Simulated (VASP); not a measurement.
# GePt (Pnma) in VASP: a series of runs

One composition, GePt, is run at these levels: PBE; tasks: single point.

All numbers are computed with VASP 6.6.1; they aren't measurements. Logs are shortened: lines on timing, memory, paths and dates and some standing lists are left out, and cuts for length are marked.

### Step 1. The crystal as given

Symmetry: Pnma, No. 62, orthorhombic system. The conventional cell has a = 5.819 Å, b = 3.753 Å, c = 6.184 Å, α = 90.00°, β = 90.00°, γ = 90.00°. Ge (site symmetry m) has 6 Pt at 2.51 to 2.70 Å as nearest neighbours. Around Pt (site symmetry m) lie 6 Ge at 2.51 to 2.70 Å.

The cell was built by a generator and needn't be a form met in nature.

### Step 2. Single point, PBE

File INCAR:

```
SYSTEM = GePt
PREC     = Normal         ! precision mode
ENCUT    = 520            ! plane-wave cutoff, eV
EDIFF    = 1E-5           ! SCF threshold, eV
ISMEAR   = 0              ! smearing method
SIGMA    = 0.15           ! smearing width, eV
LREAL    = Auto         
LASPH    = .True.         ! aspherical terms in the spheres
NELM     = 80             ! most SCF steps
ALGO     = Fast           ! electronic algorithm
ISIF     = 2              ! what is computed and relaxed
LWAVE    = .False.        ! write WAVECAR
LCHARG   = .False.        ! write CHGCAR
GGA      = PE             ! functional
```

File KPOINTS:

```
regular mesh
0
Gamma
  4 6 4
  0 0 0
```

File POSCAR:

```
GePt
1.0
    5.8185200000      0.0000000000      0.0000000000
    0.0000000000      3.7530500000      0.0000000000
    0.0000000000      0.0000000000      6.1841100000
Ge Pt
4 4
Direct
    0.6865260000      0.2500000000      0.5881940000
    0.8134740000      0.7500000000      0.0881940000
    0.3134740000      0.7500000000      0.4118060000
    0.1865260000      0.2500000000      0.9118060000
    0.9977050000      0.2500000000      0.3074150000
    0.5022950000      0.7500000000      0.8074150000
    0.0022950000      0.7500000000      0.6925850000
    0.4977050000      0.2500000000      0.1925850000
```

Potentials or basis: VASP PAW PBE potentials, release 64 (Ge_d, Pt).

On the command line:

```bash
cat potpaw_PBE.64/Ge_d/POTCAR potpaw_PBE.64/Pt/POTCAR > POTCAR
mpirun -np 1 vasp_std > vasp.out
```

OUTCAR:

```text
SYSTEM = GePt
   PREC = Normal
   ENCUT = 520
   EDIFF = 1E-5
   ISMEAR = 0
   LREAL = Auto
   LASPH = .True.
   NELM = 80
   ISIF = 2
   GGA = PE

 ion  position               nearest neighbor table
   1  0.687  0.250  0.588-   5 2.51   6 2.55   6 2.55   8 2.68   7 2.70   7 2.70
   2  0.813  0.750  0.088-   6 2.51   5 2.55   5 2.55   7 2.68   8 2.70   8 2.70
   3  0.313  0.750  0.412-   7 2.51   8 2.55   8 2.55   6 2.68   5 2.70   5 2.70
   4  0.187  0.250  0.912-   8 2.51   7 2.55   7 2.55   5 2.68   6 2.70   6 2.70
   5  0.998  0.250  0.307-   1 2.51   2 2.55   2 2.55   4 2.68   3 2.70   3 2.70   8 2.99   8 2.99
                             7 3.03   7 3.03
   6  0.502  0.750  0.807-   2 2.51   1 2.55   1 2.55   3 2.68   4 2.70   4 2.70   7 2.99   7 2.99
                             8 3.03   8 3.03
   7  0.002  0.750  0.693-   3 2.51   4 2.55   4 2.55   2 2.68   1 2.70   1 2.70   6 2.99   6 2.99
                             5 3.03   5 3.03
   8  0.498  0.250  0.193-   4 2.51   3 2.55   3 2.55   1 2.68   2 2.70   2 2.70   5 2.99   5 2.99
                             6 3.03   6 3.03

  LATTYP: Found a simple orthorhombic cell.
 ALAT       =     3.7530500000
 B/A-ratio  =     1.5503443866
 C/A-ratio  =     1.6477558253

  Lattice vectors:

 A1 = (   0.0000000000,  -3.7530500000,   0.0000000000)
 A2 = (   5.8185200000,   0.0000000000,   0.0000000000)
 A3 = (   0.0000000000,   0.0000000000,   6.1841100000)

Analysis of symmetry for initial positions (statically):
=====================================================================
 Subroutine PRICEL returns:
 Original cell was already a primitive cell.

 Routine SETGRP: Setting up the symmetry group for a
 simple orthorhombic supercell.

 Subroutine GETGRP returns: Found  8 space group operations
 (whereof  2 operations were pure point group operations)
 out of a pool of  8 trial point group operations.

The static configuration has the point symmetry S_2 .
 The point group associated with its full space group is D_2h.

Analysis of symmetry for dynamics (positions and initial velocities):
=====================================================================
 Subroutine PRICEL returns:
 Original cell was already a primitive cell.

 Routine SETGRP: Setting up the symmetry group for a
 simple orthorhombic supercell.

 Subroutine GETGRP returns: Found  8 space group operations
 (whereof  2 operations were pure point group operations)
 out of a pool of  8 trial point group operations.

The dynamic configuration has the point symmetry S_2 .
 The point group associated with its full space group is D_2h.

 Subroutine INISYM returns: Found  8 space group operations
 (whereof  2 operations are pure point group operations),
 and found     1 'primitive' translations

----------------------------------------------------------------------------------------

                                     Primitive cell

  volume of cell :     135.0436

  direct lattice vectors                    reciprocal lattice vectors
     5.818520000  0.000000000  0.000000000     0.171865010  0.000000000  0.000000000
     0.000000000  3.753050000  0.000000000     0.000000000  0.266449954  0.000000000
     0.000000000  0.000000000  6.184110000     0.000000000  0.000000000  0.161704756

  length of vectors
     5.818520000  3.753050000  6.184110000     0.171865010  0.266449954  0.161704756

  position of ions in fractional coordinates (direct lattice)
     0.686526000  0.250000000  0.588194000
     0.813474000  0.750000000  0.088194000
     0.313474000  0.750000000  0.411806000
     0.186526000  0.250000000  0.911806000
     0.997705000  0.250000000  0.307415000
     0.502295000  0.750000000  0.807415000
     0.002295000  0.750000000  0.692585000
     0.497705000  0.250000000  0.192585000

  ion indices of the primitive-cell ions
   primitive index   ion index
                 1           1
                 2           2
                 3           3
                 4           4
                 5           5
                 6           6
                 7           7
                 8           8

----------------------------------------------------------------------------------------

 KPOINTS: regular mesh

Automatic generation of k-mesh.
 Grid dimensions read from file:
 generate k-points for:    4    6    4

 Generating k-lattice:

  Cartesian coordinates                     Fractional coordinates (reciprocal lattice)
     0.042966253  0.000000000  0.000000000     0.250000000  0.000000000  0.000000000
     0.000000000  0.044408326  0.000000000     0.000000000  0.166666667  0.000000000
     0.000000000  0.000000000  0.040426189     0.000000000  0.000000000  0.250000000

  Length of vectors
     0.042966253  0.044408326  0.040426189

  Shift w.r.t. Gamma in fractional coordinates (k-lattice)
     0.000000000  0.000000000  0.000000000

 Subroutine IBZKPT returns following result:
 ===========================================

 Found     36 irreducible k-points:

 Following reciprocal coordinates:
            Coordinates               Weight
  0.000000  0.000000  0.000000      1.000000
  0.250000  0.000000  0.000000      2.000000
  0.500000  0.000000  0.000000      1.000000
  0.000000  0.166667  0.000000      2.000000
  0.250000  0.166667  0.000000      4.000000
  0.500000  0.166667  0.000000      2.000000
[... 16 lines left out ...]
  0.250000  0.500000  0.250000      4.000000
  0.500000  0.500000  0.250000      2.000000
 [... further k-points ...]
   k-points           NKPTS =     36   k-points in BZ     NKDIM =     36   number of bands    NBANDS=     57
   number of dos      NEDOS =    301   number of ions     NIONS =      8
   total plane-waves  NPLWV =  27648
   dimension x,y,z NGX =    32 NGY =   24 NGZ =   36
   dimension x,y,z NGXF=    64 NGYF=   48 NGZF=   72
   ions per type =               4   4
   NGX,Y,Z   is equivalent  to a cutoff of   9.14, 10.63,  9.68 a.u.
   NGXF,Y,Z  is equivalent  to a cutoff of  18.29, 21.26, 19.36 a.u.
 SYSTEM =  GePt
   PREC   = normal    normal or accurate (medium, high low for compatibility)
   ISTART =      0    job   : 0-new  1-cont  2-samecut
   ICHARG =      2    charge: 1-file 2-atom 10-const
   ISPIN  =      1    spin polarized calculation?
   LNONCOLLINEAR =      F non collinear calculations
   LSORBIT =      F    spin-orbit coupling
   LASPH  =      T    aspherical Exc in radial PAW
   ENCUT  =  520.0 eV  38.22 Ry    6.18 a.u.  10.82  6.98 11.50*2*pi/ulx,y,z
   NELM   =     80;   NELMIN=  2; NELMDL= -5     # of ELM steps
   EDIFF  = 0.1E-04   stopping-criterion for ELM
   LREAL  =      T    real-space projection
   EDIFFG = 0.1E-03   stopping-criterion for IOM
   NSW    =      0    number of steps for IOM
   IBRION =     -1    ionic relax: 0-MD 1-quasi-New 2-CG
   NFREE  =      0    steps in history (QN), initial steepest desc. (CG)
   ISIF   =      2    stress and relaxation
   ISYM   =      2    0-nonsym 1-usesym 2-fastsym
   POTIM  = 0.5000    time-step for ionic-motion
   TEBEG  =    0.0;   TEEND  =   0.0 temperature during run
   PSTRESS=    0.0 pullay stress
   NELECT =      96.0000    total number of electrons
   NUPDOWN=      -1.0000    fix difference up-down
   EMIN   =  10.00;   EMAX   =-10.00  energy-range for DOS
   EFERMI =   0.00;   METHOD = LEGACY
   ISMEAR =     0;   SIGMA  =   0.15  broadening in eV -4-tet -1-fermi 0-gaus
   EFERMI_NEDOS =   21; number of points for ismear=-14 and -15
   IALGO  =     68    algorithm
   IMIX   =      4    mixing-type and parameters
     AMIX     =   0.40;   BMIX     =  1.00
     AMIX_MAG =   1.60;   BMIX_MAG =  1.00
  volume/ion in A,a.u.               =      16.88       113.91
  Fermi-wavevector in a.u.,A,eV,Ry     =   1.461080  2.761040 29.045086  2.134754
  Thomas-Fermi vector in A             =   2.577453
   LORBIT       =      0    0 simple, 1 ext, 2 COOP (PROOUT), +10 PAW based schemes
   GGA     = PE    functional components
   LHFCALC =     F    Hartree Fock is set to
   AEXX    =    0.0000 exact exchange contribution
   IVDW    =     0    specifies the selected vdW correction
   LEPSILON=     F    determine dielectric tensor
   LRPA    =     F    only Hartree local field effects (RPA)
 non-spin polarized calculation
 RMM-DIIS sequential band-by-band and
 Gauss-broadening in eV      SIGMA  =   0.15
  energy-cutoff  :      520.00
  volume of cell :      135.04
 maximum number of plane-waves:      3676
   NGX = 21   NGY = 13   NGZ = 23

 number of electron      95.9999837 magnetization

 Free energy of the ion-electron system (eV)
  ---------------------------------------------------
  ext. energy  EPLUGINS =         0.00000000
  ---------------------------------------------------
  free energy    TOTEN  =       -46.21712158 eV

  energy without entropy =      -46.18960917  energy(sigma->0) =      -46.20336537

 E-fermi :   9.0924     XC(G=0): -12.2123

 val. band max:        9.0769234554   @ k =   0.0000   0.0000   0.5000
 cond. band min:       9.0929325405   @ k =   0.0000   0.5000   0.2500
 fundamental gap:      0.0160090851
 Fermi energy:         9.0923842787

 k-point     1 :       0.0000    0.0000    0.0000
  band No.  band energies     occupation
      1     -16.0256      2.00000
      2     -16.0190      2.00000
      3     -16.0182      2.00000
      4     -16.0157      2.00000
      5     -16.0058      2.00000
      6     -15.9955      2.00000
[... 49 lines left out ...]
     56      14.0911      0.00000
     57      14.1444      0.00000

 k-point     2 :       0.2500    0.0000    0.0000
  band No.  band energies     occupation
      1     -16.0243      2.00000
      2     -16.0191      2.00000
      3     -16.0179      2.00000
      4     -16.0155      2.00000
      5     -16.0048      2.00000
      6     -15.9973      2.00000
[... 49 lines left out ...]
     56      13.9711      0.00000
     57      14.0545      0.00000

 k-point     3 :       0.5000    0.0000    0.0000
  band No.  band energies     occupation
      1     -16.0215      2.00000
      2     -16.0215      2.00000
      3     -16.0160      2.00000
      4     -16.0160      2.00000
      5     -16.0016      2.00000
      6     -16.0016      2.00000
[... 1194 lines left out ...]
      1     -16.0152      2.00000
      2     -16.0152      2.00000
      3     -16.0143      2.00000
      4     -16.0143      2.00000
      5     -15.9996      2.00000
      6     -15.9996      2.00000
[... 49 lines left out ...]
     56      12.2532      0.00000
     57      15.0235      0.00000

 k-point    24 :       0.5000    0.5000    0.2500
  band No.  band energies     occupation
      1     -16.0141      2.00000
      2     -16.0141      2.00000
      3     -16.0141      2.00000
      4     -16.0141      2.00000
      5     -15.9967      2.00000
      6     -15.9967      2.00000
[... 49 lines left out ...]
     56      13.0496      0.00000
     57      14.1843      0.00000

 [... further k-points ...]

------------------------ aborting loop because EDIFF is reached ----------------------------------------

  FORCE on cell =-STRESS in cart. coord.  units (eV):
  Direction    XX          YY          ZZ          XY          YZ          ZX
  --------------------------------------------------------------------------------------
  -------------------------------------------------------------------------------------
  Total       -0.1524039     -0.3974445     -0.3189938     -0.0000000      0.0000000      0.0000000
  in kB       -1.8081424     -4.7153400     -3.7845889     -0.0000000      0.0000000      0.0000000
  external PRESSURE =      -3.4360237 kB  Pullay stress =       0.0000000 kB

 VOLUME and BASIS-vectors are now :
 -----------------------------------------------------------------------------
  energy-cutoff  :      520.00
  volume of cell :      135.04
      direct lattice vectors                 reciprocal lattice vectors
     5.818520000  0.000000000  0.000000000     0.171865010  0.000000000  0.000000000
     0.000000000  3.753050000  0.000000000     0.000000000  0.266449954  0.000000000
     0.000000000  0.000000000  6.184110000     0.000000000  0.000000000  0.161704756

 POSITION                                       TOTAL-FORCE (eV/Angst)
 -----------------------------------------------------------------------------------
      3.99457      0.93826      3.63746        -0.031979      0.000000     -0.008940
      4.73321      2.81479      0.54540         0.031979     -0.000000     -0.008940
      1.82395      2.81479      2.54665         0.031979     -0.000000      0.008940
      1.08531      0.93826      5.63871        -0.031979     -0.000000      0.008940
      5.80517      0.93826      1.90109         0.010886      0.000000      0.007258
      2.92261      2.81479      4.99314        -0.010886     -0.000000      0.007258
      0.01335      2.81479      4.28302        -0.010886      0.000000     -0.007258
      2.89591      0.93826      1.19097         0.010886      0.000000     -0.007258
 -----------------------------------------------------------------------------------
    total drift:                                0.000000      0.000000      0.000000

  FREE ENERGIE OF THE ION-ELECTRON SYSTEM (eV)
  ---------------------------------------------------
  free  energy   TOTEN  =       -46.2171215767 eV

  energy  without entropy=      -46.1896091666  energy(sigma->0) =      -46.20336537
```

It took 1.7 min on 1 thread of AMD EPYC 9R45 (Zen 5), shared host; peak memory 0.26 GiB.

What came out:

- Free energy: -46.2171 eV
- Pressure: -0.3 GPa
- Largest force: 0.033 eV/Å
- Band gap on the k mesh: none (metal or under the smearing width)

Forces in eV/Å, atoms in the order of the input:
```
Ge  -0.032  0.000 -0.009
Ge   0.032  0.000 -0.009
Ge   0.032  0.000  0.009
Ge  -0.032  0.000  0.009
Pt   0.011  0.000  0.007
Pt  -0.011  0.000  0.007
Pt  -0.011  0.000 -0.007
Pt   0.011  0.000 -0.007
```

Stress tensor (GPa, compression positive):
```
-0.18  0.00  0.00
 0.00 -0.47  0.00
 0.00  0.00 -0.38
```

Levels at points of the mesh, in eV from the Fermi level:
```tsv
k point	band 44	band 45	band 46	band 47	band 48	band 49	band 50	band 51	band 52	band 53
(0.00, 0.00, 0.00)	-2.55	-2.36	-1.38	-1.32	-0.90	0.66	0.78	2.96	3.19	3.35
(0.50, 0.00, 0.00)	-2.56	-2.36	-2.36	-0.02	-0.02	1.34	1.34	2.24	2.24	4.00
(0.00, 0.50, 0.00)	-2.53	-2.42	-2.42	-1.53	-1.53	-0.15	-0.15	2.01	2.01	2.13
(0.50, 0.50, 0.00)	-2.77	-1.80	-1.80	-1.80	-1.80	0.55	0.55	0.55	0.55	4.06
(0.00, 0.00, 0.50)	-2.74	-1.74	-1.74	-0.02	-0.02	1.08	1.08	1.79	1.79	4.07
(0.50, 0.00, 0.50)	-2.74	-1.30	-1.30	0.71	0.71	1.72	1.72	2.61	2.61	2.63
(0.00, 0.50, 0.50)	-2.57	-2.37	-2.37	-2.05	-2.05	0.50	0.50	0.95	0.95	1.70
(0.50, 0.50, 0.50)	-2.84	-2.36	-2.36	-2.36	-2.36	2.38	2.38	2.38	2.38	2.98
```

### Step 3. Single point, PBE

This run uses another cell than the first one, of 17.63 Å³/atom, 1.045 times its volume.

INCAR is that of step 2.

File KPOINTS:

```
regular mesh
0
Gamma
  7 7 4
  0 0 0
```

File POSCAR:

```
GePt
1.0
    7.7485220000      0.0000000000      0.0000000000
   -1.9371310000      3.3552080000      0.0000000000
    0.0000000000      0.0000000000      5.4258900000
Ge Pt
4 4
Direct
    0.1666665000      0.6666670000      0.2500000000
    0.6666665000      0.6666670000      0.2500000000
    0.3333335000      0.3333330000      0.7500000000
    0.8333335000      0.3333330000      0.7500000000
    0.0000000000      0.0000000000      0.0000000000
    0.5000000000      0.0000000000      0.0000000000
    0.0000000000      0.0000000000      0.5000000000
    0.5000000000      0.0000000000      0.5000000000
```

Potentials or basis: VASP PAW PBE potentials, release 64 (Ge_d, Pt).

On the command line:

```bash
cat potpaw_PBE.64/Ge_d/POTCAR potpaw_PBE.64/Pt/POTCAR > POTCAR
mpirun -np 1 vasp_std > vasp.out
```

It took 2.6 min on 1 thread of AMD EPYC 9R45 (Zen 5), shared host; peak memory 0.32 GiB.

Results (log left out):

```yaml
Free_energy: -45.9200 eV
Pressure: -0.2 GPa
Largest_force: 0.017 eV/Å
Band_gap_on_the_k_mesh: none (metal or under the smearing width)
```

Forces on the atoms (eV/Å):
```
Ge   0.014  0.008  0.000
Ge   0.014  0.008  0.000
Ge  -0.014 -0.008  0.000
Ge  -0.014 -0.008  0.000
Pt   0.000  0.000  0.000
Pt   0.000  0.000  0.000
Pt   0.000  0.000  0.000
Pt   0.000  0.000  0.000
```

Stress tensor (GPa, compression positive):
```
-0.02  0.21  0.00
 0.21 -0.26  0.00
 0.00  0.00 -0.40
```

Levels at points of the mesh, in eV from the Fermi level:
```
           k point  band 45  band 46  band 47  band 48  band 49  band 50  band 51  band 52
(0.00, 0.00, 0.00)    -2.03    -2.02    -1.44     0.67     1.16     1.48     1.48     2.69
(0.00, 0.00, 0.50)    -2.60    -2.60    -0.08    -0.08     1.73     1.73     3.28     3.28
```

The run has no spin-orbit coupling, so splittings on Pt are missing.

The «fundamental gap» in VASP's log is the distance between the sampled levels on either side of the Fermi energy, which even a metal has on a finite mesh.

Refining the calculation:

The output of the VASP runs behind these results holds a warning:

```
You have a (more or less) 'small supercell' and for smaller cells
it is recommended to use the reciprocal-space projection scheme!
The real-space optimization is not efficient for small cells and it
is also less accurate ...
Therefore, set LREAL=.FALSE. in the INCAR file.
```

LREAL evaluates the projectors on a real-space grid. That approximation is meant to save time in large cells, and LREAL = .FALSE. avoids its error.

Each run in the table below was done again with the change shown and all else as before. The warning no longer appears.

| run | change | quantity | first run | second run |
| --- | --- | --- | --- | --- |
| GePt, PBE, 4×6×4 mesh | LREAL Auto → .FALSE. | energy per atom, σ → 0 (eV) | -5.7754 | -5.7744 |
| GePt, PBE, 7×7×4 mesh | LREAL Auto → .FALSE. | energy per atom, σ → 0 (eV) | -5.7369 | -5.7360 |

The values in the table hardly move, which could only be known by checking.

All runs used VASP 6.6.1, the later ones in a build with local bug fixes. The second runs took 76 s to 233 s each on one core of an Intel Xeon, on a shared host.
